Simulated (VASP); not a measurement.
Computed results, one entry a study.

```
1T-MnCl2 under 1T-ZrS2, AA in VASP
1.0
     3.64737    0.00000    0.00000
    -1.82369    3.15872    0.00000
     0.00000    0.00000   26.15954
Cl Mn S Zr
2 1 2 1
Direct
  0.66667 0.33333 0.32502
  0.33333 0.66667 0.43185
  0.00000 0.00000 0.37867
  0.66667 0.33333 0.54306
  0.33333 0.66667 0.65440
  0.00000 0.00000 0.59865
# method: PBE with D3(BJ), spin-polarised from a ferromagnetic start; plane waves and PAW (Cl, Mn, S, Zr_sv) (and 1 further level or step)
# program: VASP 6.6.1
# settings of one run: PAW datasets (Cl, Mn, S, Zr_sv), PAW release PBE 64, 12×12×1 k-mesh, ENCUT 400 eV, ISMEAR -1, SIGMA 0.05 eV
# notes: The run is spin-polarised, with a total moment of 5.00 μB a cell. Values taken over the cell’s volume include its vacuum. Semilocal band edges put the ionisation potential too low and the gap too small.
# ionisation potential of the clean slab: 6.36 eV
# polarisability per area of the slab or monolayer: 0.698 Å
```

Measured cost of this study's runs, whether or not they are used above (VASP, PBE+D3(BJ), spin-polarised, ZrMnS2Cl2, 6 atoms, k-mesh 12×12×1), all on 2 MPI ranks of AMD EPYC 7R43 (Zen 3), shared host:

| run | cutoff | runs | wall time |
| --- | --- | --- | --- |
| cell relaxation | 400 eV | 1 | 3.4 min |
| SCF and DOS | 360 eV | 1 | 5.2 min |
| SCF | 360 eV | 2 | 3.7 to 3.8 min each |

Unfinished runs aren't counted, among them the first leg of a relaxation that had to be continued: 31 min for ZrMnS2Cl2.

[Lines on the potential files, build, host, timing and source positions are cut from VASP's logs without a mark.]

[Logs are printed without paths, hosts, clocks, repeated set-up lines and the standing remarks that a program may print on its own settings, such as how far it seeks lower states.]

[Hosts, paths, dates, database ids (printed as entryN), source tags and the programs' standing remarks are cut or masked in the printed files.]

[Runs that stopped without an error message from VASP are left out.]

[In band tables of VASP the shares of atoms and orbitals are scaled to a sum of 1 inside the atoms' spheres.]
